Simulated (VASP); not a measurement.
# Ti5B12 (a cell with a defect) in VASP: single point with PBE

Aim: the single point of Ti5B12 (a cell with a defect) with PBE.

Everything below comes from runs of VASP 6.6.1. Logs are shortened: lines on timing, memory, paths and dates and some standing lists are left out, and cuts for length are marked.

**1. The cell of the first run**

The cell holds a defect, 17 atoms: a = 5.318 Å, b = 5.318 Å, c = 6.738 Å, α = 90.00°, β = 90.00°, γ = 120.00°.

**2. Single point, PBE**

Input file INCAR:

```
SYSTEM = Ti5B12
ALGO     = Normal         ! electronic algorithm
EDIFF    = 1E-6           ! SCF threshold, eV
ENCUT    = 420            ! plane-wave cutoff, eV
GGA      = PE             ! functional
GGA_COMPAT= .False.      
ISIF     = 2              ! what is computed and relaxed
ISMEAR   = -1             ! smearing method
LASPH    = .True.         ! aspherical terms in the spheres
LCHARG   = .False.        ! write CHGCAR
LREAL    = .False.        ! projectors in reciprocal space
LWAVE    = .False.        ! write WAVECAR
NBANDS   = 62             ! bands
NELM     = 120            ! most SCF steps
PREC     = Accurate       ! precision mode
SIGMA    = 1.0            ! smearing width, eV
```

Input file KPOINTS:

```
k-points
0
Gamma
  4 4 3
  0 0 0
```

Input file POSCAR:

```
Ti5B12
1.0
    4.6051018700      2.6587568600      0.0000000000
   -4.6051019200      2.6587567800      0.0000000000
    0.0000000000      0.0000000000      6.7380527600
Ti B
5 12
Direct
   -0.0029175448     -0.0077235187     -0.0005430352
    0.3397749355      0.6776614818     -0.0005430352
    0.6694290905      0.3349685161     -0.0006573116
    0.1729351864      0.3349687318      0.4991586026
    0.6716563669      0.3349693487      0.4995826124
    0.0031397843      0.6680212686      0.2495962943
    0.3441681583      0.3349687925      0.2129725087
    0.6700875059      0.0019164020      0.2495965912
   -0.0067428469      0.3349688085      0.2150202813
    0.3342839614      0.0023929320      0.2499207204
    0.6668601712      0.6675450565      0.2499207204
    0.0031904633      0.6680593528      0.7493580386
    0.3440756430      0.3349687833      0.7857700420
    0.6701002041      0.0018785041      0.7493577417
   -0.0064936288      0.3349689550      0.7836062121
    0.3343301755      0.0023542403      0.7490549837
    0.6669451688      0.6675838010      0.7490549837
```

Potentials or basis: VASP PAW PBE potentials, release 64 (Ti_sv, B).

Launch:

```console
$ cat potpaw_PBE.64/Ti_sv/POTCAR potpaw_PBE.64/B/POTCAR > POTCAR
$ mpirun -np 1 vasp_std > vasp.out
```

OUTCAR:

```text
SYSTEM = Ti5B12
   EDIFF = 1E-6
   ENCUT = 420
   GGA = PE
   ISIF = 2
   ISMEAR = -1
   LASPH = .True.
   LREAL = .False.
   NELM = 120
   PREC = Accurate

 ion  position               nearest neighbor table
   1  0.997  0.992  0.999-   7 2.33  13 2.33   9 2.34  15 2.34  12 2.42   6 2.42  17 2.42  11 2.43
                            14 2.44   8 2.44  16 2.44  10 2.44
   2  0.340  0.678  0.999-   7 2.33  13 2.33   9 2.34  15 2.34  14 2.42   8 2.42  16 2.42  10 2.43
                            12 2.44   6 2.44  17 2.44  11 2.44
   3  0.669  0.335  0.999-   7 2.25  13 2.25   9 2.25  15 2.25  14 2.45  12 2.45   8 2.45   6 2.45
                            16 2.45  17 2.45  10 2.45  11 2.45
   4  0.173  0.335  0.499-   7 2.13  13 2.13   9 2.14  15 2.14   5 2.65   5 2.67
   5  0.672  0.335  0.500-  12 2.44  14 2.44   6 2.44   8 2.44  17 2.45  16 2.45  11 2.45  10 2.45
                             4 2.65   4 2.67
   6  0.003  0.668  0.250-   9 1.76  10 1.77  11 1.79   1 2.42   2 2.44   5 2.44   3 2.45
   7  0.344  0.335  0.213-  10 1.76  11 1.76   9 1.87   4 2.13   3 2.25   1 2.33   2 2.33
   8  0.670  0.002  0.250-   9 1.76  11 1.77  10 1.79   2 2.42   1 2.44   5 2.44   3 2.45
   9  0.993  0.335  0.215-   8 1.76   6 1.76   7 1.87   4 2.14   3 2.25   1 2.34   2 2.34
  10  0.334  0.002  0.250-   7 1.76   6 1.77   8 1.79   2 2.43   1 2.44   3 2.45   5 2.45
  11  0.667  0.668  0.250-   7 1.76   8 1.77   6 1.79   1 2.43   2 2.44   3 2.45   5 2.45
  12  0.003  0.668  0.749-  15 1.76  16 1.77  17 1.79   1 2.42   2 2.44   5 2.44   3 2.45
  13  0.344  0.335  0.786-  16 1.76  17 1.76  15 1.86   4 2.13   3 2.25   1 2.33   2 2.33
  14  0.670  0.002  0.749-  15 1.76  17 1.77  16 1.79   2 2.42   1 2.44   5 2.44   3 2.45
  15  0.994  0.335  0.784-  12 1.76  14 1.76  13 1.86   4 2.14   3 2.25   1 2.34   2 2.34
  16  0.334  0.002  0.749-  13 1.76  12 1.77  14 1.79   2 2.42   1 2.44   3 2.45   5 2.45
  17  0.667  0.668  0.749-  13 1.76  14 1.77  12 1.79   1 2.42   2 2.44   3 2.45   5 2.45

  LATTYP: Found a hexagonal cell.
 ALAT       =     5.3175136364
 C/A-ratio  =     1.2671434848

  Lattice vectors:

 A1 = (   4.6051018700,   2.6587568600,   0.0000000000)
 A2 = (  -4.6051019200,   2.6587567800,   0.0000000000)
 A3 = (   0.0000000000,   0.0000000000,   6.7380527600)

Analysis of symmetry for initial positions (statically):
=====================================================================
 Subroutine PRICEL returns:
 Original cell was already a primitive cell.

 Routine SETGRP: Setting up the symmetry group for a
 hexagonal supercell.

 Subroutine GETGRP returns: Found  2 space group operations
 (whereof  1 operations were pure point group operations)
 out of a pool of 24 trial point group operations.

[... 144 lines left out ...]
   ISIF   =      2    stress and relaxation
   ISYM   =      2    0-nonsym 1-usesym 2-fastsym
   POTIM  = 0.5000    time-step for ionic-motion
   TEBEG  =    0.0;   TEEND  =   0.0 temperature during run
   PSTRESS=    0.0 pullay stress
   NELECT =      96.0000    total number of electrons
   NUPDOWN=      -1.0000    fix difference up-down
   EMIN   =  10.00;   EMAX   =-10.00  energy-range for DOS
   EFERMI =   0.00;   METHOD = LEGACY
   ISMEAR =    -1;   SIGMA  =   1.00  broadening in eV -4-tet -1-fermi 0-gaus
   EFERMI_NEDOS =   21; number of points for ismear=-14 and -15
   IALGO  =     38    algorithm
   IMIX   =      4    mixing-type and parameters
     AMIX     =   0.40;   BMIX     =  1.00
     AMIX_MAG =   1.60;   BMIX_MAG =  1.00
  volume/ion in A,a.u.               =       9.71        65.50
  Fermi-wavevector in a.u.,A,eV,Ry     =   1.366694  2.582676 25.413660  1.867851
  Thomas-Fermi vector in A             =   2.492812
   LORBIT       =      0    0 simple, 1 ext, 2 COOP (PROOUT), +10 PAW based schemes
   GGA     = PE    functional components
   LHFCALC =     F    Hartree Fock is set to
   AEXX    =    0.0000 exact exchange contribution
   IVDW    =     0    specifies the selected vdW correction
   LEPSILON=     F    determine dielectric tensor
   LRPA    =     F    only Hartree local field effects (RPA)
 non-spin polarized calculation
  energy-cutoff  :      420.00
  volume of cell :      165.00
 maximum number of plane-waves:      3236
   NGX = 17   NGY = 17   NGZ = 23

 number of electron      95.9999979 magnetization

 Free energy of the ion-electron system (eV)
  ---------------------------------------------------
  ext. energy  EPLUGINS =         0.00000000
  ---------------------------------------------------
  free energy    TOTEN  =      -137.91980703 eV

  energy without entropy =     -117.07071577  energy(sigma->0) =     -127.49526140

 E-fermi :   7.6933     XC(G=0): -11.8064

 val. band max:        7.6795136983   @ k =   0.5000  -0.0000   0.3333
 cond. band min:       7.6966873028   @ k =  -0.0000   0.2500   0.3333
 fundamental gap:      0.0171736045
 Fermi energy:         7.6932579134

 k-point     1 :       0.0000    0.0000    0.0000
  band No.  band energies     occupation
      1     -48.7649      2.00000
      2     -48.7500      2.00000
      3     -48.7230      2.00000
      4     -48.6355      2.00000
      5     -48.6261      2.00000
      6     -25.4231      2.00000
[... 1060 lines left out ...]
     59      10.3809      0.12741
     60      10.4799      0.11610
 [bands above 60 left out]

------------------------ aborting loop because EDIFF is reached ----------------------------------------

  FORCE on cell =-STRESS in cart. coord.  units (eV):
  Direction    XX          YY          ZZ          XY          YZ          ZX
  --------------------------------------------------------------------------------------
  -------------------------------------------------------------------------------------
  Total        0.7314266     -1.8830106     13.9890380      2.2641691      0.0005763      0.0009982
  in kB        7.1023007    -18.2844155    135.8364011     21.9855420      0.0055963      0.0096931
  external PRESSURE =      41.5514288 kB  Pullay stress =       0.0000000 kB

 VOLUME and BASIS-vectors are now :
 -----------------------------------------------------------------------------
  energy-cutoff  :      420.00
  volume of cell :      165.00
      direct lattice vectors                 reciprocal lattice vectors
     4.605101870  2.658756860  0.000000000     0.108575229  0.188057817  0.000000000
    -4.605101920  2.658756780  0.000000000    -0.108575232  0.188057815  0.000000000
     0.000000000  0.000000000  6.738052760     0.000000000  0.000000000  0.148410830

 POSITION                                       TOTAL-FORCE (eV/Angst)
 -----------------------------------------------------------------------------------
      0.02213      5.28922      6.73439        -0.000142     -0.003333      0.000331
     -1.55600      2.70512      6.73439        -0.002958      0.001544      0.000331
      1.54022      2.67045      6.73362        -0.002553     -0.001474      0.001317
     -0.74618      1.35039      3.36336        -0.016587     -0.009577      0.022882
      1.55048      2.67637      3.36621        -0.006074     -0.003507     -0.004230
     -3.06185      1.78445      1.68179        -0.007955      0.004363     -0.007120
[... 9 lines left out ...]
      1.52878      0.89516      5.04717         0.007039      0.003106      0.009260
     -0.00294      3.54819      5.04717         0.006210      0.004543      0.009260
 -----------------------------------------------------------------------------------
    total drift:                               -0.002234      0.002612     -0.000575

  FREE ENERGIE OF THE ION-ELECTRON SYSTEM (eV)
  ---------------------------------------------------
  free  energy   TOTEN  =      -137.9198070251 eV

  energy  without entropy=     -117.0707157736  energy(sigma->0) =     -127.49526140
```

OSZICAR:

```text
N       E                     dE             d eps       ncg     rms          rms(c)
DAV:   1     0.107108210543E+04    0.10711E+04   -0.39078E+04  2108   0.151E+03
DAV:   2     0.106044805999E+02   -0.10605E+04   -0.10237E+04  2108   0.491E+02
DAV:   3    -0.146861645935E+03   -0.15747E+03   -0.15271E+03  2974   0.170E+02
[... lines left out ...]
DAV:  58    -0.137919803094E+03   -0.10946E-05   -0.10699E-05  1126   0.413E-04    0.169E-02
DAV:  59    -0.137919804013E+03   -0.91957E-06   -0.10702E-05  1120   0.905E-04    0.167E-02
DAV:  60    -0.137919804948E+03   -0.93454E-06   -0.10318E-05  1108   0.720E-04    0.167E-02
DAV:  61    -0.137919806056E+03   -0.11081E-05   -0.10530E-05  1108   0.685E-04    0.169E-02
DAV:  62    -0.137919807025E+03   -0.96908E-06   -0.98767E-06  1108   0.477E-04
   1 F= -.13791981E+03 E0= -.12749526E+03  d E =-.208491E+02
```

It took 14 min on 1 thread of Intel Xeon 8259CL, shared host; peak memory 0.29 GiB.

Results:

```
Free energy            : -137.9198 eV
Pressure               : 4.2 GPa
Largest force          : 0.030 eV/Å
Band gap on the k mesh : zero (bands 48 and 49 overlap by 0.50 eV)
```

Forces on the atoms (eV/Å):
```
Ti   0.000 -0.003  0.000
Ti  -0.003  0.002  0.000
Ti  -0.003 -0.001  0.001
Ti  -0.017 -0.010  0.023
Ti  -0.006 -0.004 -0.004
B   -0.008  0.004 -0.007
B    0.000  0.000  0.014
B    0.000 -0.009 -0.007
B    0.010  0.006 -0.008
B    0.010  0.003 -0.010
B    0.008  0.007 -0.010
B   -0.006  0.005  0.005
B   -0.004 -0.002 -0.028
B    0.001 -0.008  0.005
B    0.004  0.002  0.009
B    0.007  0.003  0.009
B    0.006  0.005  0.009
```

Caveat: so wide a smearing shifts energies and pressures.

The «fundamental gap» in VASP's log is the distance between the sampled levels on either side of the Fermi energy, which even a metal has on a finite mesh.

A closer look at the VASP input:

The output of the VASP run above holds a warning:

```
Your highest band is occupied at some k-points! Unless you are
performing a calculation for an insulator or semiconductor, without
unoccupied bands, you have included TOO FEW BANDS!! Please increase
the parameter NBANDS in file INCAR to ensure that the highest band
is unoccupied at all k-points. It is always recommended to include
a few unoccupied bands to accelerate the convergence of
molecular-dynamics runs (even for insulators or semiconductors),
since the presence of unoccupied bands improves wavefunction
prediction and helps to suppress 'band-crossings'.
```

With 62 bands the highest one wasn't always empty. A run without an empty band can't tell whether further states should be occupied, and if they should, its results are off.

So the calculation was run again with this line in the INCAR, all else as before:

```
NBANDS = 87
```

The warning no longer appears.

|  | first run | second run |
| --- | --- | --- |
| energy per atom, σ → 0 (eV) | -7.4997 | -7.4747 |
| pressure (GPa) | 4.16 | 5.46 |
| largest force on an atom (eV/Å) | 0.030 | 0.032 |

With the change the energy per atom rises by 0.0250 eV and the pressure rises by 1.30 GPa. As far as this setting goes, the second run's values are the better ones. The other settings and the input cell are as before, and weren't tested.

Both runs used VASP 6.6.1, the later one in a build with local bug fixes that don't change this comparison. The second took 6.8 min on one core of an Intel Xeon Platinum 8375C, on a shared host.
